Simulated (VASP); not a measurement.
Sm:

```
CELL_PARAMETERS angstrom
3.64400 0.00000 0.00000
-1.82200 3.15580 0.00000
0.00000 0.00000 5.87600
ATOMIC_POSITIONS crystal
Sm 0.33333 0.66667 0.25000
Sm 0.66667 0.33333 0.75000
```

This isn't the form of Sm at room conditions, which is rhombohedral.

Base run:

| Quantity | Value |
| --- | --- |
| Program | VASP 6.6.1 |
| Functional | r2SCAN |
| Potentials or basis | VASP PAW PBE potentials, release 64 (Sm) |
| Cutoff | 800 eV |
| k mesh | 9 × 9 × 5 |
| Occupations | fermi-dirac, width 0.1 eV |
| Spin | collinear spin, ferromagnetic start |
| Starting moments | [5.0, 5.0] μB |

Its results: pressure 3.1 GPa.

Problem. The run is repeated on the same cell with these changes: spin from collinear spin, ferromagnetic start to no spin polarisation; further incar settings from ALGO = Normal; EDIFF = 1e-06; NBANDS = 27 to ALGO = Normal; EDIFF = 1e-06; NBANDS = 23. What comes out?

Solution. Pressure -4.0 GPa.

Caveats: the PAW data sets were made with another functional, which shifts forces and pressure a little; the magnetic or orbital state may not be the lowest (at least some runs); the cell stands under pressure (at least some runs); the cell stands under tension (at least some runs).

Of two timed runs behind this (r2SCAN single point; inputs of 2 atoms), the shorter needed 16 min of wall time and the longer 22 min, on one MPI rank of Intel Xeon 6975P-C (Granite Rapids). Launch command: `mpirun -np 1 vasp_std > vasp.out`. The hosts were shared, so the times are rough.

A closer look at the VASP input:

There is a warning in the output of one of the VASP runs behind these results (Sm, r2SCAN, 9×9×5 mesh):

```
Your highest band is occupied at some k-points! Unless you are
performing a calculation for an insulator or semiconductor, without
unoccupied bands, you have included TOO FEW BANDS!! Please increase
the parameter NBANDS in file INCAR to ensure that the highest band
is unoccupied at all k-points. It is always recommended to include
a few unoccupied bands to accelerate the convergence of
molecular-dynamics runs (even for insulators or semiconductors),
since the presence of unoccupied bands improves wavefunction
prediction and helps to suppress 'band-crossings'.
```

With 23 bands the highest one wasn't always empty. A run without an empty band can't tell whether further states should be occupied, and if they should, its results are off.

So the calculation was run again with this line in the INCAR, all else as before:

```
NBANDS = 33
```

The warning no longer appears.

|  | first run | second run |
| --- | --- | --- |
| energy per atom, σ → 0 (eV) | -29.4862 | -30.9656 |
| pressure (GPa) | -4.03 | 1.46 |

With the change the energy per atom falls by 1.4794 eV and the pressure rises by 5.49 GPa. As far as this setting goes, the second run's values are the better ones. The other settings and the input cell are as before, and weren't tested.

Both runs used VASP 6.6.1, the later one in a build with local bug fixes that don't change this comparison. The second took 17 min on one core of an Intel Xeon 6975P-C, on a shared host.
